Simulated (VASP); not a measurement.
# MgSnP2 (P-4m2) in VASP: G0W0 quasiparticle levels with PBE

Aim: the G0W0 quasiparticle levels of MgSnP2 with PBE.

All numbers are computed with VASP 6.6.1; they aren't measurements. Logs are shortened: lines on timing, memory, paths and dates and some standing lists are left out, and cuts for length are marked.

## Step 1: The cell of the first run

The structure is tetragonal, space group P-4m2 (No. 115). The conventional cell has a = 4.085 Å, b = 4.085 Å, c = 5.970 Å, α = 90.00°, β = 90.00°, γ = 90.00°. Within 3.3 Å of Mg (site symmetry -4m2) lie 4 P at 2.52 Å. P (site symmetry 2mm) has 2 Mg at 2.52 Å and 2 Sn at 2.53 Å within 3.3 Å. Within 3.3 Å of Sn (site symmetry -4m2) lie 4 P at 2.53 Å.

## Step 2: G0W0 quasiparticle levels, PBE

File POSCAR:

```
MgSnP2
1.0
    4.0847604037      0.0000000000      0.0000000000
    0.0000000000      4.0847604037      0.0000000000
    0.0000000000      0.0000000000      5.9698509109
Mg P Sn
1 2 1
Direct
    0.0000000000      0.0000000000      0.0000000000
    0.0000000000      0.5000000000      0.2485162037
    0.5000000000      0.0000000000      0.7514837963
    0.5000000000      0.5000000000      0.5000000000
```

File INCAR.step1:

```
  ALGO = Normal
  EDIFF = 1E-8
  ENCUT = 500
  GGA = PE
  ISMEAR = 0
  LASPH = True
  LCHARG = False
  LREAL = False
  LWAVE = True
  NELM = 100
  PREC = Accurate
  SIGMA = 0.01
```

File INCAR.step2:

```
  ALGO = Exact
  EDIFF = 1E-8
  ENCUT = 500
  GGA = PE
  ISMEAR = 0
  ISTART = 1
  LASPH = True
  LCHARG = False
  LOPTICS = True
  LREAL = False
  LWAVE = True
  NBANDS = 387
  NELM = 1
  PREC = Accurate
  SIGMA = 0.01
```

File INCAR.step3:

```
  ALGO = EVGW0
  EDIFF = 1E-8
  ENCUT = 500
  ENCUTGW = 140.0
  GGA = PE
  ISMEAR = 0
  ISTART = 1
  LASPH = True
  LCHARG = False
  LREAL = False
  LWAVE = False
  NBANDS = 387
  NBANDSGW = 21
  NELMGW = 1
  NOMEGA = 48
  PREC = Accurate
  PRECFOCK = Fast
  SIGMA = 0.01
```

File KPOINTS:

```
k-points
0
Gamma
  4 4 2
```

Potentials or basis: VASP PAW PBE potentials, release 64 (Mg_GW, P_GW, Sn_d_GW).

Launch:

```bash
$ cat potpaw_PBE.64/Mg_GW/POTCAR potpaw_PBE.64/P_GW/POTCAR potpaw_PBE.64/Sn_d_GW/POTCAR > POTCAR
$ cp INCAR.step1 INCAR
$ mpirun -np 1 vasp_std > vasp.out
$ cp INCAR.step2 INCAR
$ mpirun -np 1 vasp_std > vasp.out
$ cp INCAR.step3 INCAR
$ mpirun -np 1 vasp_std > vasp.out
```

OUTCAR:

```text
EDIFF = 1E-8
   ENCUT = 500
   ENCUTGW = 140.0
   GGA = PE
   ISMEAR = 0
   ISTART = 1
   LASPH = True
   LREAL = False
   NELMGW = 1
   PREC = Accurate
   PRECFOCK = Fast

 ion  position               nearest neighbor table
   1  0.000  0.000  0.000-
   2  0.000  0.500  0.249-   4 2.53   4 2.53
   3  0.500  0.000  0.751-   4 2.53   4 2.53
   4  0.500  0.500  0.500-   2 2.53   3 2.53   3 2.53   2 2.53

  LATTYP: Found a simple tetragonal cell.
 ALAT       =     4.0847604037
 C/A-ratio  =     1.4614935323

  Lattice vectors:

 A1 = (   4.0847604037,   0.0000000000,   0.0000000000)
 A2 = (   0.0000000000,   4.0847604037,   0.0000000000)
 A3 = (   0.0000000000,   0.0000000000,   5.9698509109)

Analysis of symmetry for initial positions (statically):
=====================================================================
 Subroutine PRICEL returns:
 Original cell was already a primitive cell.

 Routine SETGRP: Setting up the symmetry group for a
 simple tetragonal supercell.

 Subroutine GETGRP returns: Found  8 space group operations
 (whereof  8 operations were pure point group operations)
 out of a pool of 16 trial point group operations.

The static configuration has the point symmetry D_2d.

Analysis of symmetry for dynamics (positions and initial velocities):
=====================================================================
 Subroutine PRICEL returns:
 Original cell was already a primitive cell.

 Routine SETGRP: Setting up the symmetry group for a
 simple tetragonal supercell.

 Subroutine GETGRP returns: Found  8 space group operations
 (whereof  8 operations were pure point group operations)
 out of a pool of 16 trial point group operations.

The dynamic configuration has the point symmetry D_2d.

 Subroutine INISYM returns: Found  8 space group operations
 (whereof  8 operations are pure point group operations),
 and found     1 'primitive' translations

----------------------------------------------------------------------------------------

                                     Primitive cell

  volume of cell :      99.6086

[... 43 lines left out ...]
 ===========================================

 Found     12 irreducible k-points:

 Following reciprocal coordinates:
            Coordinates               Weight
  0.000000  0.000000  0.000000      1.000000
  0.250000  0.000000  0.000000      4.000000
  0.500000  0.000000  0.000000      2.000000
  0.250000  0.250000  0.000000      4.000000
  0.500000  0.250000  0.000000      4.000000
  0.500000  0.500000  0.000000      1.000000
  0.000000  0.000000  0.500000      1.000000
  0.250000  0.000000  0.500000      4.000000
  0.500000  0.000000  0.500000      2.000000
  0.250000  0.250000  0.500000      4.000000
  0.500000  0.250000  0.500000      4.000000
  0.500000  0.500000  0.500000      1.000000
   k-points           NKPTS =     12   k-points in BZ     NKDIM =     32   number of bands    NBANDS=    387
   number of dos      NEDOS =    301   number of ions     NIONS =      4
   total plane-waves  NPLWV =  43200
   dimension x,y,z NGX =    30 NGY =   30 NGZ =   48
   dimension x,y,z NGXF=    60 NGYF=   60 NGZF=   96
   ions per type =               1   2   1
   NGX,Y,Z   is equivalent  to a cutoff of  12.21, 12.21, 13.37 a.u.
   NGXF,Y,Z  is equivalent  to a cutoff of  24.42, 24.42, 26.73 a.u.
 SYSTEM =  unknown system
   PREC   = accura    normal or accurate (medium, high low for compatibility)
   ISTART =      1    job   : 0-new  1-cont  2-samecut
   ICHARG =      0    charge: 1-file 2-atom 10-const
   ISPIN  =      1    spin polarized calculation?
   LNONCOLLINEAR =      F non collinear calculations
   LSORBIT =      F    spin-orbit coupling
   LASPH  =      T    aspherical Exc in radial PAW
   ENCUT  =  500.0 eV  36.75 Ry    6.06 a.u.   7.45  7.45 10.88*2*pi/ulx,y,z
   NELM   =     60;   NELMIN=  2; NELMDL=  0     # of ELM steps
   EDIFF  = 0.1E-07   stopping-criterion for ELM
   LREAL  =      F    real-space projection
   EDIFFG = 0.1E-06   stopping-criterion for IOM
   NSW    =      0    number of steps for IOM
   IBRION =     -1    ionic relax: 0-MD 1-quasi-New 2-CG
   NFREE  =      0    steps in history (QN), initial steepest desc. (CG)
   ISIF   =      0    stress and relaxation
   ISYM   =      3    0-nonsym 1-usesym 2-fastsym
   POTIM  = 0.5000    time-step for ionic-motion
   TEBEG  =    0.0;   TEEND  =   0.0 temperature during run
   PSTRESS=    0.0 pullay stress
   NELECT =      26.0000    total number of electrons
   NUPDOWN=      -1.0000    fix difference up-down
   EMIN   =  10.00;   EMAX   =-10.00  energy-range for DOS
   EFERMI =   0.00;   METHOD = LEGACY
   ISMEAR =     0;   SIGMA  =   0.01  broadening in eV -4-tet -1-fermi 0-gaus
   EFERMI_NEDOS =   21; number of points for ismear=-14 and -15
   IALGO  =     38    algorithm
   IMIX   =      4    mixing-type and parameters
     AMIX     =   0.40;   BMIX     =  1.00
     AMIX_MAG =   1.60;   BMIX_MAG =  1.00
  volume/ion in A,a.u.               =      24.90       168.05
  Fermi-wavevector in a.u.,A,eV,Ry     =   1.046246  1.977118 14.893349  1.094630
  Thomas-Fermi vector in A             =   2.181076
   LORBIT       =      0    0 simple, 1 ext, 2 COOP (PROOUT), +10 PAW based schemes
   GGA     = PE    functional components
   LHFCALC =     T    Hartree Fock is set to
   PRECFOCK=fast      Normal, Fast or Accurate (Low or Medium for compatibility)
   ENCUT4O =  -1.0   cutoff for four orbital integrals eV
   NKREDX  =     1    reduce k-point grid by
   NKREDY  =     1    reduce k-point grid by
   NKREDZ  =     1    reduce k-point grid by
   AEXX    =    1.0000 exact exchange contribution
   HFSCREEN=    0.0000 screening length (either q_TF or 0.3 A-1)
   HFSCREENC=   0.0000 screening length for correlation (either q_TF or 0.3 A-1)
   ENCUTFOCK=  -1.0 apply spherical cutoff to Coloumb kernel
   IVDW    =     0    specifies the selected vdW correction
   LEPSILON=     F    determine dielectric tensor
   LRPA    =     F    only Hartree local field effects (RPA)
   LRPAFORCE           =     F    calculate RPA forces
   ENCUTGW             = 140.0    cutoff for response function in eV
   ENCUTGWSOFT         = 112.0    soft cutoff for Coulomb kernel in GW response function in eV
   ENCUTLF             =  -1.0    cutoff for local field effects
   NELMGW              =     1    number of iterations in solving QP/BSE equation
   NELMHF              =     1    number of iterations in the inner HF iteration
   NKREDLFX            =     1    NKREDLFY  =   1   NKREDLFZ  =   1
 non-spin polarized calculation
 Gauss-broadening in eV      SIGMA  =   0.01
  energy-cutoff  :      500.00
  volume of cell :       99.61
 maximum number of plane-waves:      2566
 NGX is ok and might be reduce to    30
  NGX = 16; NGY = 16; NGZ = 24
   NGX = 15   NGY = 15   NGZ = 21
 maximum number of plane-waves:       386

 QP shifts <psi_nk| G(iteration)W_0 |psi_nk>: iteration 1
 for sc-GW calculations column KS-energies equals QP-energies in previous step
 and V_xc(KS)=  KS-energies - (<T + V_ion + V_H > + <T+V_H+V_ion>^1  + <V_x>^1)

 k-point   1 :       0.0000    0.0000    0.0000
  band No.  KS-energies  QP-energies   sigma(KS)   V_xc(KS)     V^pw_x(r,r')   Z            occupation Imag(sigma)

      1     -18.2709     -20.7927     -21.1421     -17.4620     -27.0500       0.6853       2.0000       0.3139
      2     -18.2545     -20.8243     -21.2265     -17.5029     -27.1084       0.6901       2.0000       0.2965
      3     -18.2545     -20.8243     -21.2265     -17.5029     -27.1084       0.6901       2.0000       0.2965
      4     -18.2278     -20.7434     -21.1770     -17.4884     -27.0296       0.6820       2.0000       0.2398
      5     -18.1791     -20.7395     -21.2238     -17.5131     -27.0735       0.6900       2.0000       0.2361
      6      -8.4074      -8.8753     -12.0271     -11.2813     -18.2083       0.6272       2.0000       1.0592
[... 288 lines left out ...]
     20       9.3924       9.6742      -9.0976      -9.4821      -4.3039       0.7327       0.0000      -0.2266
     21       9.4984       9.5585      -8.7702      -8.8505      -4.2273       0.7488       0.0000      -0.1961
```

OUTCAR.step1:

```text
EDIFF = 1E-8
   ENCUT = 500
   GGA = PE
   ISMEAR = 0
[... 455 lines left out ...]
      0.00000      0.00000      0.00000        -0.000000      0.000000      0.000000
      0.00000      2.04238      1.48360         0.000000      0.000000     -0.142933
      2.04238      0.00000      4.48625        -0.000000      0.000000      0.142933
      2.04238      2.04238      2.98493        -0.000000     -0.000000      0.000000
 -----------------------------------------------------------------------------------
    total drift:                                0.000000      0.000000      0.000000

  FREE ENERGIE OF THE ION-ELECTRON SYSTEM (eV)
  ---------------------------------------------------
  free  energy   TOTEN  =       -17.2560139124 eV

  energy  without entropy=      -17.2560139124  energy(sigma->0) =      -17.25601391
```

Wall time 30 min (1 thread of Intel Xeon Platinum 8259CL at 2.50GHz (Skylake/Cascade Lake), shared host); peak memory 2 GiB.

What came out:

| Quantity | Value |
| --- | --- |
| Band gap on the k mesh, mean-field level | 0.62 eV, direct |
| Quasiparticle gap | 1.28 eV |
| Least direct quasiparticle gap | 1.28 eV |

Caveat: the k points lie up to 0.53 Å⁻¹ apart; screening cutoff and mesh are small and nothing is extrapolated, so the quasiparticle values aren't converged; spin-orbit coupling is left out, which moves the levels of the heavy elements.

Checking the settings:

The output of the VASP run above holds a warning:

```
Automatic setting of frequency mesh for GW failed. Frequency mesh
properly not suitable for determining QP energies. Consider
increasing number of kpoints.
```

The frequency grid, with NOMEGA = 48 and OMEGAMAX left to VASP, is too coarse for a Kohn–Sham gap of 0.62 eV. The warning speaks of k-points, but it appears when OMEGAMAX/NOMEGA is more than about half the Kohn–Sham gap, and a denser frequency grid ends it on the same k mesh.

The run was repeated with these lines in the INCAR, and nothing else changed:

```
NOMEGA = 112
OMEGAMAX = 30
```

The warning no longer appears. A third run, with NOMEGA = 208, tests whether that is enough.

|  | first run | second run | third run |
| --- | --- | --- | --- |
| quasiparticle gap (eV) | 1.28 | 1.27 | 1.23 |

Here the coarse grid did little harm: the three gaps lie within 0.05 eV. That could only be known by checking. The k mesh, the bands and the response cutoff are unchanged, so this says nothing about their convergence.

All runs used VASP 6.6.1, the later ones in a build with local bug fixes that don't change this comparison. The second took 23 min on one core of an Intel Xeon 6975P-C, on a shared host.
